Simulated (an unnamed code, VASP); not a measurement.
**MgO in VASP and in the unnamed code**

The input INCAR:

```
SYSTEM = MgO
PREC     = Accurate       ! precision mode
ENCUT    = 600            ! plane-wave cutoff, eV
EDIFF    = 1E-6           ! SCF threshold, eV
ISMEAR   = 0              ! smearing method
SIGMA    = 0.02           ! smearing width, eV
LREAL    = .False.        ! projectors in reciprocal space
LASPH    = .True.         ! aspherical terms in the spheres
NELM     = 120            ! most SCF steps
ALGO     = Normal         ! electronic algorithm
ISIF     = 2              ! what is computed and relaxed
LWAVE    = .False.        ! write WAVECAR
LCHARG   = .False.        ! write CHGCAR
GGA      = CA             ! functional
NBANDS   = 15             ! bands
GGA_COMPAT= .False.
```

The input KPOINTS:

```
Automatic mesh
0
Gamma
  10 10 10
  0 0 0
```

The input POSCAR:

```
MgO
1.0
    0.0000000000      2.1071294990      2.1071294990
    2.1071294990      0.0000000000      2.1071294990
    2.1071294990      2.1071294990      0.0000000000
Mg O
1 1
Direct
    0.0000000000      0.0000000000      0.0000000000
    0.5000000000      0.5000000000      0.5000000000
```

Input for the unnamed code:

```yaml
crystal:
  lattice:
    - [0.0, 2.107129499, 2.107129499]
    - [2.107129499, 0.0, 2.107129499]
    - [2.107129499, 2.107129499, 0.0]
  atoms:
    - { symbol: Mg, position: [0.0, 0.0, 0.0] }
    - { symbol: O, position: [0.5, 0.5, 0.5] }
basis:
  ecutwfc: 420
kpoints:
  mp_grid: { grid: [10, 10, 10] }
  band_path:
    path:
      - [0.0, 0.0, 0.0]
      - [0.5, 0.0, 0.5]
      - [0.625, 0.25, 0.625]
      - [0.375, 0.375, 0.75]
      - [0.5, 0.5, 0.5]
      - [0.5, 0.25, 0.75]
    npoints: 1
hamiltonian:
  xc: lda
scf:
  occupations: { method: gaussian, width: 0.02 }
  n_extra_bands: 4
output:
  forces: true
  stress: true
  eigenvalues: true
```

Alike in both runs: task single point; functional LDA; k mesh 10 × 10 × 10; occupations gaussian, width 0.02 eV; no spin polarisation.

```csv
,VASP,unnamed code
version,VASP 6.6.1,unnamed code
potentials or method,"VASP PAW LDA potentials, release 64 (Mg_sv, O), cutoff 600 eV","scalar-relativistic, plane waves, PAW"
valence electrons in the cell,16,16
```

|  | VASP | unnamed code | unnamed code less VASP |
| --- | --- | --- | --- |
| gap on the k mesh at the Fermi level (eV) | 4.67 | 4.64 | -0.024 |
| least direct gap on the mesh (eV) | 4.67 | 4.64 | -0.024 |

LDA's correlation is that of Perdew and Zunger in VASP and of Perdew and Wang (1992) in the unnamed code.

Noted on VASP's run: the cutoff is short for stress, so the pressure is rough.

A closer look at the VASP input:

A setting needs another look in the VASP run above. ENCUT = 600 eV leaves little margin over the default cutoff (ENMAX) of the Mg_sv potential. An incomplete basis shows most in the stress, where it acts as a false pressure (Pulay stress), and so also in a relaxed cell. The usual choice for stresses is about 1.3 times the largest ENMAX.

The run was repeated with this line in the INCAR, all else as before:

```
ENCUT = 650
```

|  | first run | second run |
| --- | --- | --- |
| pressure (GPa) | -6.01 | -6.38 |
| gap on the k mesh (eV) | 4.67 | 4.66 |

With the change the pressure falls by 0.37 GPa. As far as this setting goes, the second run's values are the better ones. The other settings and the input cell are as before, and weren't tested.

Both runs used VASP 6.6.1, the later one in a build with local bug fixes that don't change this comparison.

Launch commands:

- VASP: `mpirun -np 1 vasp_std > vasp.out`
- unnamed code: `dft run input.yaml --threads 2 --pin off --max-ram 5120MiB --backend cpu --events-out ev --progress --plain --runs-dir out`
